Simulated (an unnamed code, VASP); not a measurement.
Mn: VASP beside the unnamed code

```
Mn
1.0
     2.73155    0.00000    0.00000
     0.00000    2.73155    0.00000
     0.00000    0.00000   24.65750
Mn
6
Direct
  0.50000 0.50000 0.30417
  0.00000 0.00000 0.38250
  0.50000 0.50000 0.46083
  0.00000 0.00000 0.53917
  0.50000 0.50000 0.61750
  0.00000 0.00000 0.69583
```

Alike in both runs: task single point; functional PBE; k mesh 10 × 10 × 1; occupations fermi-dirac, width 0.05 eV; collinear spin, ferromagnetic start.

|  | VASP | unnamed code |
| --- | --- | --- |
| version | VASP 6.6.1 | unnamed code |
| potentials or method | VASP PAW PBE potentials, release 64 (Mn_pv) | unnamed-code PAW |
| plane-wave cutoff (eV) | 520 | 420 |
| valence electrons in the cell | 78 | 90 |

The unnamed code gave:

```
gap on the k mesh at the Fermi level (eV)                     : none
rms of the force components (eV/Å)                            : 0.275
net moment per atom (μB)                                      : 1.24
size of the moment on the site where the two differ most (μB) : 3.11
work function, face that differs most (eV)                    : 3.98
```

Question: Estimate VASP's values.

Answer: gap on the k mesh at the Fermi level (eV): none; rms of the force components (eV/Å): 0.197; net moment per atom (μB): 3.29; size of the moment on the site where the two differ most (μB): 2.84; work function, face that differs most (eV): 3.75.

The net moments differ so much that the two runs ended in different magnetic states, which moves the other rows too. Site moments also hang on the region over which each program counts them. Atom by atom the forces differ by 0.126 eV/Å (rms over components). A gap of «none» marks a metal or a gap that the smearing closes. The two sets of potentials don't hold the same shells in valence.

Caveats: the bands computed are all filled at some k points, so no gap is given (VASP); the starting moments weren't kept (unnamed code).

Run times:

|  | VASP | unnamed code |
| --- | --- | --- |
| wall time | not given | 5.4 min |
| run on | 1 core | 4 threads |
| processor | Intel Xeon Platinum 8488C (Sapphire Rapids) | Arm Neoverse V1 |
| launch command | `mpirun -np 1 vasp_std > vasp.out` | `dft run input.yaml --threads 4 --pin off --max-ram 11264MiB --backend cpu --events-out ev --progress --plain --runs-dir out` |

Each time is that of a single run on a shared host, so it is rough. A run may also have computed things that aren't shown. The unnamed code was a development build.

A second look at the settings:

There is a warning in the output of the VASP run above:

```
Your highest band is occupied at some k-points! Unless you are
performing a calculation for an insulator or semiconductor, without
unoccupied bands, you have included TOO FEW BANDS!! Please increase
the parameter NBANDS in file INCAR to ensure that the highest band
is unoccupied at all k-points. It is always recommended to include
a few unoccupied bands to accelerate the convergence of
molecular-dynamics runs (even for insulators or semiconductors),
since the presence of unoccupied bands improves wavefunction
prediction and helps to suppress 'band-crossings'.
```

With 52 bands the highest one wasn't always empty. A run without an empty band can't tell whether further states should be occupied, and if they should, its results are off.

The run was repeated with this line in the INCAR, and nothing else changed:

```
NBANDS = 73
```

The warning no longer appears.

|  | first run | second run |
| --- | --- | --- |
| size of the cell's net moment (μB) | 19.73 | 19.76 |
| largest force on an atom (eV/Å) | 0.555 | 0.552 |

Here the values hardly move, which could only be known by checking.

Both runs used VASP 6.6.1, the later one in a build with local bug fixes.
